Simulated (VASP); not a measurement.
Ga2SnSe:

```xyz
8
Lattice="3.8368 0.0077 -0.0598 -1.9118 3.4312 0.0185 -0.2482 -0.0545 16.9276" Properties=species:S:1:pos:R:3 pbc="T T T"
Ga    0.0711    0.1418    1.3292
Ga   -0.2819    0.0524   15.7468
Ga   -0.1423    2.2488    7.7909
Ga    1.8406    1.2547    9.0883
Sn   -0.1371    2.2096   11.0115
Sn    1.7068    0.9318    5.9475
Se   -0.2186    2.3145    2.4048
Se    1.7732    0.9199   14.3544
```

The cell was built by a generator and needn't be a form met in nature.

| Item | Value |
| --- | --- |
| Program | VASP 6.6.1 |
| Task | relaxation of cell and atoms |
| Functional | PBE |
| Potentials or basis | VASP PAW PBE potentials, release 64 (Ga_d, Sn_d, Se) |
| Cutoff | 520 eV |
| k mesh | 7 × 7 × 2 |
| Occupations | gaussian, width 0.15 eV |
| Spin | no spin polarisation |

At the start: pressure -0.3 GPa; volume 27.88 Å³/atom.

Where does the relaxation end?

Over 50 steps the energy falls by 99.4 meV/atom and the volume is 27.55 Å³/atom (-1.2 %); space group P1 (No. 1, to 0.05 Å).

Step by step:
| step | energy change (eV) | largest force (eV/Å) | pressure (GPa) | volume (Å³) |
| --- | --- | --- | --- | --- |
| 1 | 0.0000 | 1.6327 | -0.27 | 223.04 |
| 3 | -0.5311 | 1.1158 | -0.48 | 220.05 |
| 5 | -0.7018 | 0.5359 | 0.69 | 215.61 |
| 7 | -0.7693 | 0.2192 | -0.28 | 219.75 |
| 9 | -0.7821 | 0.0874 | 0.13 | 217.63 |
| 11 | -0.7823 | 0.1020 | 0.21 | 217.34 |
| 13 | -0.7876 | 0.0840 | -0.08 | 218.60 |
| 15 | -0.7896 | 0.0568 | 0.13 | 218.23 |
| 17 | -0.7916 | 0.0771 | -0.18 | 219.53 |
| 19 | -0.7916 | 0.0709 | -0.22 | 219.48 |
| 21 | -0.7916 | 0.0682 | -0.11 | 219.45 |
| 23 | -0.7925 | 0.0624 | 0.02 | 219.57 |
| 25 | -0.7926 | 0.0625 | 0.03 | 219.61 |
| 27 | -0.7933 | 0.0323 | -0.02 | 219.86 |
| 29 | -0.7935 | 0.0754 | -0.07 | 220.18 |
| 31 | -0.7935 | 0.0617 | -0.11 | 220.12 |
| 33 | -0.7935 | 0.0584 | 0.00 | 220.11 |
| 35 | -0.7941 | 0.0322 | -0.13 | 220.33 |
| 37 | -0.7944 | 0.0474 | -0.03 | 220.49 |
| 39 | -0.7943 | 0.1405 | -0.07 | 221.12 |
| 41 | -0.7946 | 0.0723 | -0.03 | 220.75 |
| 43 | -0.7946 | 0.0727 | -0.15 | 220.77 |
| 45 | -0.7948 | 0.0874 | -0.03 | 220.72 |
| 47 | -0.7949 | 0.0934 | -0.05 | 220.67 |
| 49 | -0.7952 | 0.0415 | 0.09 | 220.53 |
| 50 | -0.7953 | 0.0293 | 0.06 | 220.37 |

Final structure:
```cif
data_structure
_symmetry_space_group_name_H-M 'P 1'
_symmetry_Int_Tables_number 1
_cell_length_a 3.9439
_cell_length_b 3.9525
_cell_length_c 16.3411
_cell_angle_alpha 90.963
_cell_angle_beta 90.236
_cell_angle_gamma 120.081
_cell_volume 220.37
loop_
_atom_site_label
_atom_site_type_symbol
_atom_site_fract_x
_atom_site_fract_y
_atom_site_fract_z
_atom_site_occupancy
Ga1 Ga 0.00094 0.01651 0.07591 1
Ga2 Ga 0.99567 0.99797 0.92476 1
Ga3 Ga 0.31990 0.65293 0.46193 1
Ga4 Ga 0.66071 0.32968 0.54014 1
Sn1 Sn 0.33742 0.67576 0.64346 1
Sn2 Sn 0.64158 0.30559 0.35846 1
Se1 Se 0.33889 0.68977 0.14374 1
Se2 Se 0.65717 0.32463 0.85659 1
```

Timing: the PBE cell relaxation behind this (8 atoms in its input) took 30 min of wall time on 8 MPI ranks of Intel Xeon Platinum 8259CL (Skylake/Cascade Lake). Launch command: `mpirun -np 8 vasp_std > vasp.out`. The host was shared with other jobs.

Checking the settings:

There is a warning in the output of the VASP run above:

```
You have a (more or less) 'small supercell' and for smaller cells
it is recommended to use the reciprocal-space projection scheme!
The real-space optimization is not efficient for small cells and it
is also less accurate ...
Therefore, set LREAL=.FALSE. in the INCAR file.
```

LREAL = Auto evaluates the projectors on a real-space grid. That approximation is meant to save time in large cells, and LREAL = .FALSE. avoids its error.

So the calculation was run again with this line in the INCAR, and nothing else changed:

```
LREAL = .FALSE.
```

The warning no longer appears.

|  | first run | second run |
| --- | --- | --- |
| relaxed volume per atom (Å³) | 27.55 | 27.39 |
| relaxed length of the first cell vector (Å) | 3.944 | 3.944 |
| relaxed length of the second cell vector (Å) | 3.953 | 3.967 |
| relaxed length of the third cell vector (Å) | 16.341 | 16.237 |

The relaxed cell differs a little between the runs, which may also reflect where each relaxation stopped.

Both runs used VASP 6.6.1, the later one in a build with local bug fixes that don't change this comparison. The second took 52 min on one core of an Intel Xeon 6975P-C, on a shared host.
